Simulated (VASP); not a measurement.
# LuPd in VASP: further runs

Runs on LuPd. Level: PBEsol. Tasks: single point.

Program: VASP 6.6.1. These are calculated values, not measurements. Logs are shortened: lines on timing, memory, paths and dates and some standing lists are left out, and cuts for length are marked.

**1. The cell of the first run**

The cell holds a slab with vacuum, 4 atoms: a = 3.415 Å, b = 3.415 Å, c = 11.123 Å, α = 90.00°, β = 90.00°, γ = 90.00°.

**2. Single point, PBEsol**

INCAR

```
  PREC = Accurate
  ENCUT = 520
  EDIFF = 1E-6
  ISMEAR = -1
  SIGMA = 0.1
  LREAL = F
  LASPH = T
  NELM = 60
  ALGO = Normal
  ISIF = 2
  LWAVE = F
  LCHARG = F
  LDIPOL = T
  IDIPOL = 3
  DIPOL = 0.5 0.5 0.500
  GGA = PS
  NBANDS = 43
```

KPOINTS

```
regular mesh
0
Gamma
  5 5 1
```

POSCAR

```
LuPd
1.0
    3.4150000000      0.0000000000      0.0000000000
    0.0000000000      3.4150000000      0.0000000000
    0.0000000000      0.0000000000     11.1225000000
Lu Pd
2 2
Direct
    0.0000000000      0.0000000000      0.2697235334
    0.0000000000      0.0000000000      0.5767588222
    0.5000000000      0.5000000000      0.4232411778
    0.5000000000      0.5000000000      0.7302764666
```

Potentials or basis: VASP PAW PBE potentials, release 64 (Lu, Pd).

Launch:

```sh
> cat potpaw_PBE.64/Lu/POTCAR potpaw_PBE.64/Pd/POTCAR > POTCAR
> mpirun -np 1 vasp_std > vasp.out
```

OUTCAR:

```text
PREC = Accurate
   ENCUT = 520
   EDIFF = 1E-6
   ISMEAR = -1
   LREAL = F
   LASPH = T
   NELM = 60
   ISIF = 2
   GGA = PS

 ion  position               nearest neighbor table
   1  0.000  0.000  0.270-   3 2.96   3 2.96   3 2.96   3 2.96   2 3.41
   2  0.000  0.000  0.577-   3 2.96   3 2.96   3 2.96   3 2.96   4 2.96   4 2.96   4 2.96   4 2.96
                             1 3.41
   3  0.500  0.500  0.423-   2 2.96   2 2.96   2 2.96   2 2.96   1 2.96   1 2.96   1 2.96   1 2.96
                             4 3.41
   4  0.500  0.500  0.730-   2 2.96   2 2.96   2 2.96   2 2.96   3 3.41

  LATTYP: Found a simple tetragonal cell.
 ALAT       =     3.4150000000
 C/A-ratio  =     3.2569546120

  Lattice vectors:

 A1 = (   3.4150000000,   0.0000000000,   0.0000000000)
 A2 = (   0.0000000000,   3.4150000000,   0.0000000000)
 A3 = (   0.0000000000,   0.0000000000,  11.1225000000)

Analysis of symmetry for initial positions (statically):
=====================================================================
 Subroutine PRICEL returns:
 Original cell was already a primitive cell.

 Routine SETGRP: Setting up the symmetry group for a
 simple tetragonal supercell.

 Subroutine GETGRP returns: Found  8 space group operations
 (whereof  8 operations were pure point group operations)
 out of a pool of 16 trial point group operations.

The static configuration has the point symmetry C_4v.

Analysis of symmetry for dynamics (positions and initial velocities):
=====================================================================
 Subroutine PRICEL returns:
 Original cell was already a primitive cell.

 Routine SETGRP: Setting up the symmetry group for a
 simple tetragonal supercell.

 Subroutine GETGRP returns: Found  8 space group operations
 (whereof  8 operations were pure point group operations)
 out of a pool of 16 trial point group operations.

The dynamic configuration has the point symmetry C_4v.

 Subroutine INISYM returns: Found  8 space group operations
 (whereof  8 operations are pure point group operations),
 and found     1 'primitive' translations

----------------------------------------------------------------------------------------

                                     Primitive cell

  volume of cell :     129.7131

  direct lattice vectors                    reciprocal lattice vectors
     3.415000000  0.000000000  0.000000000     0.292825769  0.000000000  0.000000000
     0.000000000  3.415000000  0.000000000     0.000000000  0.292825769  0.000000000
     0.000000000  0.000000000 11.122500000     0.000000000  0.000000000  0.089907844

  length of vectors
     3.415000000  3.415000000 11.122500000     0.292825769  0.292825769  0.089907844

  position of ions in fractional coordinates (direct lattice)
     0.000000000  0.000000000  0.269723533
     0.000000000  0.000000000  0.576758822
     0.500000000  0.500000000  0.423241178
     0.500000000  0.500000000  0.730276467

  ion indices of the primitive-cell ions
   primitive index   ion index
                 1           1
                 2           2
                 3           3
                 4           4

----------------------------------------------------------------------------------------

 KPOINTS: regular mesh

Automatic generation of k-mesh.
 Grid dimensions read from file:
 generate k-points for:    5    5    1

 Generating k-lattice:

  Cartesian coordinates                     Fractional coordinates (reciprocal lattice)
     0.058565154  0.000000000  0.000000000     0.200000000  0.000000000  0.000000000
     0.000000000  0.058565154  0.000000000     0.000000000  0.200000000  0.000000000
     0.000000000  0.000000000  0.089907844     0.000000000  0.000000000  1.000000000

  Length of vectors
     0.058565154  0.058565154  0.089907844

  Shift w.r.t. Gamma in fractional coordinates (k-lattice)
     0.000000000  0.000000000  0.000000000

 Subroutine IBZKPT returns following result:
 ===========================================

 Found      6 irreducible k-points:

 Following reciprocal coordinates:
            Coordinates               Weight
  0.000000  0.000000  0.000000      1.000000
  0.200000  0.000000  0.000000      4.000000
  0.400000  0.000000  0.000000      4.000000
  0.200000  0.200000  0.000000      4.000000
  0.400000  0.200000  0.000000      8.000000
  0.400000  0.400000  0.000000      4.000000
   k-points           NKPTS =      6   k-points in BZ     NKDIM =      6   number of bands    NBANDS=     43
   number of dos      NEDOS =    301   number of ions     NIONS =      4
   total plane-waves  NPLWV =  65856
   dimension x,y,z NGX =    28 NGY =   28 NGZ =   84
   dimension x,y,z NGXF=    56 NGYF=   56 NGZF=  168
   ions per type =               2   2
   NGX,Y,Z   is equivalent  to a cutoff of  13.63, 13.63, 12.56 a.u.
   NGXF,Y,Z  is equivalent  to a cutoff of  27.26, 27.26, 25.11 a.u.
 SYSTEM =  unknown system
   PREC   = accura    normal or accurate (medium, high low for compatibility)
   ISTART =      0    job   : 0-new  1-cont  2-samecut
   ICHARG =      2    charge: 1-file 2-atom 10-const
   ISPIN  =      1    spin polarized calculation?
   LNONCOLLINEAR =      F non collinear calculations
   LSORBIT =      F    spin-orbit coupling
   LASPH  =      T    aspherical Exc in radial PAW
   ENCUT  =  520.0 eV  38.22 Ry    6.18 a.u.   6.35  6.35 20.68*2*pi/ulx,y,z
   NELM   =     60;   NELMIN=  2; NELMDL= -5     # of ELM steps
   EDIFF  = 0.1E-05   stopping-criterion for ELM
   LREAL  =      F    real-space projection
   EDIFFG = 0.1E-04   stopping-criterion for IOM
   NSW    =      0    number of steps for IOM
   IBRION =     -1    ionic relax: 0-MD 1-quasi-New 2-CG
   NFREE  =      0    steps in history (QN), initial steepest desc. (CG)
   ISIF   =      2    stress and relaxation
   ISYM   =      2    0-nonsym 1-usesym 2-fastsym
   POTIM  = 0.5000    time-step for ionic-motion
   TEBEG  =    0.0;   TEEND  =   0.0 temperature during run
   PSTRESS=    0.0 pullay stress
   NELECT =      70.0000    total number of electrons
   NUPDOWN=      -1.0000    fix difference up-down
   EMIN   =  10.00;   EMAX   =-10.00  energy-range for DOS
   EFERMI =   0.00;   METHOD = LEGACY
   ISMEAR =    -1;   SIGMA  =   0.10  broadening in eV -4-tet -1-fermi 0-gaus
   EFERMI_NEDOS =   21; number of points for ismear=-14 and -15
   IALGO  =     38    algorithm
   IMIX   =      4    mixing-type and parameters
     AMIX     =   0.40;   BMIX     =  1.00
     AMIX_MAG =   1.60;   BMIX_MAG =  1.00
  volume/ion in A,a.u.               =      32.43       218.84
  Fermi-wavevector in a.u.,A,eV,Ry     =   1.332845  2.518711 24.170412  1.776475
  Thomas-Fermi vector in A             =   2.461748
   LORBIT       =      0    0 simple, 1 ext, 2 COOP (PROOUT), +10 PAW based schemes
   GGA     = PS    functional components
   LHFCALC =     F    Hartree Fock is set to
   AEXX    =    0.0000 exact exchange contribution
   IVDW    =     0    specifies the selected vdW correction
   LEPSILON=     F    determine dielectric tensor
   LRPA    =     F    only Hartree local field effects (RPA)
 non-spin polarized calculation
  energy-cutoff  :      520.00
  volume of cell :      129.71
 maximum number of plane-waves:      3521
 NGX is ok and might be reduce to    28
   NGX = 13   NGY = 13   NGZ = 41

 number of electron      70.0000012 magnetization

 dipolmoment           0.000000      0.000000      0.116157 electrons x Angstroem

 Free energy of the ion-electron system (eV)
  ---------------------------------------------------
  ext. energy  EPLUGINS =         0.00000000
  ---------------------------------------------------
  free energy    TOTEN  =       -22.74518546 eV

  energy without entropy =      -22.66074622  energy(sigma->0) =      -22.70296584

 E-fermi :   1.8769     XC(G=0):  -8.9955

 val. band max:        1.8433110938   @ k =   0.4000   0.4000   0.0000
 cond. band min:       1.9029078682   @ k =   0.4000   0.4000   0.0000
 fundamental gap:      0.0595967744
 Fermi energy:         1.8768812997

 k-point     1 :       0.0000    0.0000    0.0000
  band No.  band energies     occupation
      1     -55.1021      2.00000
      2     -54.0527      2.00000
      3     -25.8225      2.00000
      4     -25.5808      2.00000
      5     -25.5808      2.00000
      6     -24.7633      2.00000
[... 35 lines left out ...]
     42       5.9734      0.00000
     43       6.6518      0.00000

 k-point     2 :       0.2000    0.0000    0.0000
  band No.  band energies     occupation
      1     -55.0982      2.00000
      2     -54.0487      2.00000
      3     -25.8112      2.00000
      4     -25.6829      2.00000
      5     -25.5724      2.00000
      6     -24.7513      2.00000
[... 35 lines left out ...]
     42       5.2201      0.00000
     43       5.9890      0.00000

 k-point     3 :       0.4000    0.0000    0.0000
  band No.  band energies     occupation
      1     -55.0919      2.00000
      2     -54.0422      2.00000
      3     -25.8438      2.00000
      4     -25.7929      2.00000
      5     -25.5587      2.00000
      6     -24.8564      2.00000
[... 35 lines left out ...]
     42       4.7585      0.00000
     43       6.0496      0.00000

 k-point     4 :       0.2000    0.2000    0.0000
  band No.  band energies     occupation
      1     -55.0944      2.00000
      2     -54.0447      2.00000
      3     -25.8007      2.00000
      4     -25.6760      2.00000
      5     -25.6704      2.00000
      6     -24.7401      2.00000
[... 35 lines left out ...]
     42       5.3828      0.00000
     43       5.4532      0.00000

 k-point     5 :       0.4000    0.2000    0.0000
  band No.  band energies     occupation
      1     -55.0881      2.00000
      2     -54.0382      2.00000
      3     -25.8322      2.00000
      4     -25.7836      2.00000
      5     -25.6575      2.00000
      6     -24.8439      2.00000
[... 35 lines left out ...]
     42       5.1915      0.00000
     43       6.2521      0.00000

 k-point     6 :       0.4000    0.4000    0.0000
  band No.  band energies     occupation
      1     -55.0819      2.00000
      2     -54.0319      2.00000
      3     -25.8144      2.00000
      4     -25.8123      2.00000
      5     -25.7684      2.00000
      6     -24.8248      2.00000
[... 35 lines left out ...]
     42       6.3326      0.00000
     43       6.9970      0.00000

------------------------ aborting loop because EDIFF is reached ----------------------------------------

 vacuum level on the upper side and lower side of the slab       (xc-potential included)        -2.128        -3.995

  FORCE on cell =-STRESS in cart. coord.  units (eV):
  Direction    XX          YY          ZZ          XY          YZ          ZX
  --------------------------------------------------------------------------------------
  -------------------------------------------------------------------------------------
  Total       -3.7867921     -3.7867921     -4.0749023      0.0000000      0.0000000      0.0000000
  in kB      -46.7733217    -46.7733217    -50.3319723      0.0000000      0.0000000      0.0000000
  external PRESSURE =     -47.9595385 kB  Pullay stress =       0.0000000 kB

 VOLUME and BASIS-vectors are now :
 -----------------------------------------------------------------------------
  energy-cutoff  :      520.00
  volume of cell :      129.71
      direct lattice vectors                 reciprocal lattice vectors
     3.415000000  0.000000000  0.000000000     0.292825769  0.000000000  0.000000000
     0.000000000  3.415000000  0.000000000     0.000000000  0.292825769  0.000000000
     0.000000000  0.000000000 11.122500000     0.000000000  0.000000000  0.089907844

 POSITION                                       TOTAL-FORCE (eV/Angst)
 -----------------------------------------------------------------------------------
      0.00000      0.00000      3.00000        -0.000000     -0.000000      0.598704
      0.00000      0.00000      6.41500        -0.000000      0.000000      1.285763
      1.70750      1.70750      4.70750         0.000000     -0.000000     -0.582214
      1.70750      1.70750      8.12250         0.000000      0.000000     -1.302253
 -----------------------------------------------------------------------------------
    total drift:                               -0.000000      0.000000      0.084621

  FREE ENERGIE OF THE ION-ELECTRON SYSTEM (eV)
  ---------------------------------------------------
  free  energy   TOTEN  =       -22.7451854566 eV

  energy  without entropy=      -22.6607462207  energy(sigma->0) =      -22.70296584

 vacuum level on the upper side and lower side of the slab         4.168         2.214
```

It took 47 s on 1 thread of Intel Xeon Platinum 8375C at 2.90GHz (Ice Lake), shared host; peak memory 0.25 GiB.

What came out:

| Quantity | Value |
| --- | --- |
| Free energy | -22.7452 eV |
| Largest force | 1.302 eV/Å |
| Band gap on the k mesh | 0.06 eV, direct |

Forces on the atoms (eV/Å):
```
Lu   0.000  0.000  0.599
Lu   0.000  0.000  1.286
Pd   0.000  0.000 -0.582
Pd   0.000  0.000 -1.302
```

Levels at points of the mesh, in eV from the valence-band top:
```
           k point  band 32  band 33  band 34  band 35  band 36  band 37  band 38  band 39
(0.00, 0.00, 0.00)    -1.54    -1.54    -1.30    -0.74     0.34     0.69     1.41     1.64
```

Caveat: the PAW data sets were made with another functional, which shifts forces and pressure a little; spin-orbit coupling is left out, which moves the levels of the heavy elements.

(Part 1 of 2 ends here.)

A second look at the settings:

The output of one of the VASP runs behind these results (LuPd, PBEsol, 5×5×1 mesh) holds a warning:

```
The minimum charge density times volume of the cell along the axis
of the dipole correction is larger 1E-1, which could mean that your
workfunction is not accurate as there is no field free region in
your cell. Please consider either increasing the size of your cell
along the dipole correction (vacuum dimension) or perhaps
increasing the precision of your calculation.
```

The vacuum is too thin. The density hasn't died away where the dipole correction puts its step in the potential, so the correction isn't reliable.

The run was repeated with 8 Å more vacuum around the slab, and nothing else changed.

The warning no longer appears.

|  | first run | second run |
| --- | --- | --- |
| dipole moment along the normal (e·Å) | 0.116 | 0.066 |
| energy per atom, σ → 0 (eV) | -5.6757 | -5.6574 |
| largest force on an atom (eV/Å) | 1.302 | 1.336 |

With the change the energy per atom rises by 0.0183 eV and the dipole moment falls by 0.050 e·Å. As far as this setting goes, the second run's values are the better ones. The other settings are as before, and weren't tested. The second run is a new one, and none of those above.

Both runs used VASP 6.6.1, the later one in a build with local bug fixes that don't change this comparison. The second took 93 s on one core of an Intel Xeon 6975P-C, on a shared host.
